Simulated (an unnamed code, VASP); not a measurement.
# Sb5Se in VASP and in the unnamed code

The input INCAR:

```
ALGO = Normal
EDIFF = 1E-7
EDIFFG = -0.01
ENCUT = 600
GGA = PE
IBRION = 2
ISIF = 3
ISMEAR = 0
LASPH = T
LCHARG = F
LREAL = F
LWAVE = F
NELM = 80
NSW = 100
PREC = Accurate
SIGMA = 0.1
```

Contents of KPOINTS:

```
k-points
0
Gamma
  10 10 4
```

File POSCAR:

```
Sb5Se
1.0
    3.6778318589      0.0000000000      0.0000000000
    0.0000000000      3.6778318589      0.0000000000
    0.0000000000      0.0000000000     11.6319851227
Sb Se
5 1
Direct
    0.5000000000      0.5000000000      0.3301902495
    0.5000000000      0.5000000000      0.6698097505
    0.0000000000      0.0000000000      0.1510133050
    0.0000000000      0.0000000000      0.8489866950
    0.0000000000      0.0000000000      0.5000000000
    0.5000000000      0.5000000000      0.0000000000
```

Input for the unnamed code:

```yaml
crystal:
  lattice:
    - [3.6778318589, 0.0, 0.0]
    - [0.0, 3.6778318589, 0.0]
    - [0.0, 0.0, 11.6319851227]
  atoms:
    - { symbol: Sb, position: [0.5, 0.5, 0.3301902495] }
    - { symbol: Sb, position: [0.5, 0.5, 0.6698097505] }
    - { symbol: Sb, position: [0.0, 0.0, 0.151013305] }
    - { symbol: Sb, position: [0.0, 0.0, 0.848986695] }
    - { symbol: Sb, position: [0.0, 0.0, 0.5] }
    - { symbol: Se, position: [0.5, 0.5, 0.0] }
basis:
  ecutwfc: 420
kpoints:
  mp_grid: { grid: [10, 10, 4] }
hamiltonian:
  xc: pbe
scf:
  occupations: { method: gaussian, width: 0.1 }
output:
  forces: true
  stress: true
  eigenvalues: true
relax:
  adjacent_minimum: "off"
  f_tol: 0.01
  max_steps: 80
  cell: { stress_tol: 0.05 }
```

Change from the starting cell: species swapped into the Hf5Pb type (P4/mmm, No. 123).

Alike in both runs: task relaxation of cell and atoms; functional PBE; k mesh 10 × 10 × 4; occupations gaussian, width 0.1 eV; no spin polarisation.

```csv
,VASP,unnamed code
version,VASP 6.6.1,unnamed code
potentials or method,"VASP PAW PBE potentials, release 64 (Sb, Se)","scalar-relativistic, plane waves, PAW"
plane-wave cutoff (eV),600,420
valence electrons in the cell,31,91
```

```tsv
	VASP	unnamed code	unnamed code less VASP
gap on the k mesh at the Fermi level, each at its own relaxed structure (eV)	none	none	-
relaxed volume (Å³/atom)	26.20	26.25	+0.049
relaxed length of the cell vector where the two differ most in proportion (Å)	11.232	11.244	+0.0118
```

A gap of «none» marks a metal or a gap that the smearing closes. VASP's potentials hold 31 valence electrons a cell and the unnamed code's 91, so a difference there can come from the potentials and not from the codes.

Spin-orbit coupling is off throughout. Noted on VASP's run: too few bands were computed for a metal, which may touch its energy and stress.

Run times:

|  | VASP | unnamed code |
| --- | --- | --- |
| wall time | not given | 152 s |
| run on | 1 core | 1 thread |
| processor | Intel Xeon 6975P-C (Granite Rapids) | Intel Xeon Platinum 8488C (Sapphire Rapids) |
| launch command | `mpirun -np 1 vasp_std > vasp.out` | `dft run input.yaml --threads 1 --pin off --max-ram 2560MiB --backend cpu --events-out ev --progress --plain --runs-dir out` |

Each run was timed once on a shared host, so it is rough. The unnamed code's time covers its whole relaxation, of 7 steps. The unnamed code was a development build.

A closer look at the VASP input:

There is a warning in the output of the VASP run above:

```
Your highest band is occupied at some k-points! Unless you are
performing a calculation for an insulator or semiconductor, without
unoccupied bands, you have included TOO FEW BANDS!! Please increase
the parameter NBANDS in file INCAR to ensure that the highest band
is unoccupied at all k-points. It is always recommended to include
a few unoccupied bands to accelerate the convergence of
molecular-dynamics runs (even for insulators or semiconductors),
since the presence of unoccupied bands improves wavefunction
prediction and helps to suppress 'band-crossings'.
```

With 19 bands the highest one wasn't always empty. A run without an empty band can't tell whether further states should be occupied, and if they should, its results are off.

The run was repeated with this line in the INCAR, all else as before:

```
NBANDS = 27
```

The warning no longer appears.

|  | first run | second run |
| --- | --- | --- |
| relaxed volume per atom (Å³) | 26.20 | 26.18 |
| relaxed length of the third cell vector (Å) | 11.232 | 11.230 |

Here the values hardly move, which could only be known by checking.

Both runs used VASP 6.6.1, the later one in a build with local bug fixes.
